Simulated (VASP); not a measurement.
Write the native input for VASP 6.6.1 that does the following.

| Item | Value |
| --- | --- |
| Task | relaxation of cell and atoms |
| Functional | LDA |
| Potentials or basis | VASP PAW LDA potentials, release 64 (Mg_sv, O) |
| Cutoff | 600 eV |
| k mesh | 10 × 10 × 10 |
| Occupations | gaussian, width 0.01 eV |
| Spin | no spin polarisation |
| Target pressure | 4 GPa |
| Dipole correction | no |
| Further INCAR settings | ALGO = Normal; EDIFF = 1e-07; IBRION = 2; EDIFFG = -0.002; NSW = 100; ISIF = 3 |

The structure of MgO lies in POSCAR:

```
MgO
1.0
    2.0795922154      2.0795922154      0.0000000000
   -2.0795922154      2.0795922154      0.0000000000
    0.0000000000      2.0795922154      2.0795922154
Mg O
1 1
Direct
    0.0000000000      0.0000000000      0.0000000000
    0.5000000000      0.5000000000      0.0000000000
```

One way to write it, as run:

INCAR

```
SYSTEM = MgO
ALGO = Normal ; EDIFF = 1E-7
EDIFFG = -0.002 ; ENCUT = 600
GGA = CA ; GGA_COMPAT = .False.
IBRION = 2 ; ISIF = 3
ISMEAR = 0 ; LASPH = .True.
LCHARG = .False. ; LREAL = .False.
LWAVE = .False. ; NELM = 120
NELMIN = 4 ; NSW = 100
PREC = Accurate ; PSTRESS = 40.0
SIGMA = 0.01
```

KPOINTS

```
k-points
0
Gamma
  10 10 10
  0 0 0
```

Potentials or basis: VASP PAW LDA potentials, release 64 (Mg_sv, O).

The run is started by

```bash
$ cat potpaw_LDA.64/Mg_sv/POTCAR potpaw_LDA.64/O/POTCAR > POTCAR
$ mpirun -np 1 vasp_std > vasp.out
```

It gave:

```
Relaxed volume                                             : 8.82 Å³/atom
Relaxed cell                                               : a = 2.922 Å, b = 2.922 Å, c = 2.922 Å, α = 60.00°, β = 60.00°, γ = 90.00°
Space group after relaxing (to 0.1 Å)                      : Fm-3m (No. 225)
Energy change on relaxing (the run minimises the enthalpy) : +2.4 meV/atom
Ionic steps                                                : 3
Pressure after relaxing                                    : 4.0 GPa
Band gap on the k mesh                                     : 5.26 eV
```

Caveat: the cutoff is under 1.25 times the usual one of these potentials, so pressure, stress and relaxed cells hold a basis-set (Pulay) error; the cell is relaxed towards a set pressure, so the run minimises the enthalpy, not the energy.

Run time: 17 s on 1 thread of Intel(R) Xeon(R) Platinum 8259CL CPU @ 2.50GHz (Skylake/Cascade Lake), with other jobs on the host, peak memory 0.13 GiB.

Refining the calculation:

There is a fault in the input of the VASP run above. ENCUT = 600 eV leaves little margin over the default cutoff (ENMAX) of the Mg_sv potential. An incomplete basis shows most in the stress, where it acts as a false pressure (Pulay stress), and so also in a relaxed cell. The usual choice for stresses is about 1.3 times the largest ENMAX.

The run was repeated with this line in the INCAR, all else as before:

```
ENCUT = 650
```

|  | first run | second run |
| --- | --- | --- |
| relaxed volume per atom (Å³) | 8.82 | 8.80 |
| relaxed length of the first cell vector (Å) | 2.922 | 2.920 |
| gap on the k mesh (eV) | 5.26 | 5.28 |

Here the values hardly move, which could only be known by checking.

Both runs used VASP 6.6.1, the later one in a build with local bug fixes that don't change this comparison. The second took 12 s on one core of an Intel Xeon 6975P-C, on a shared host.
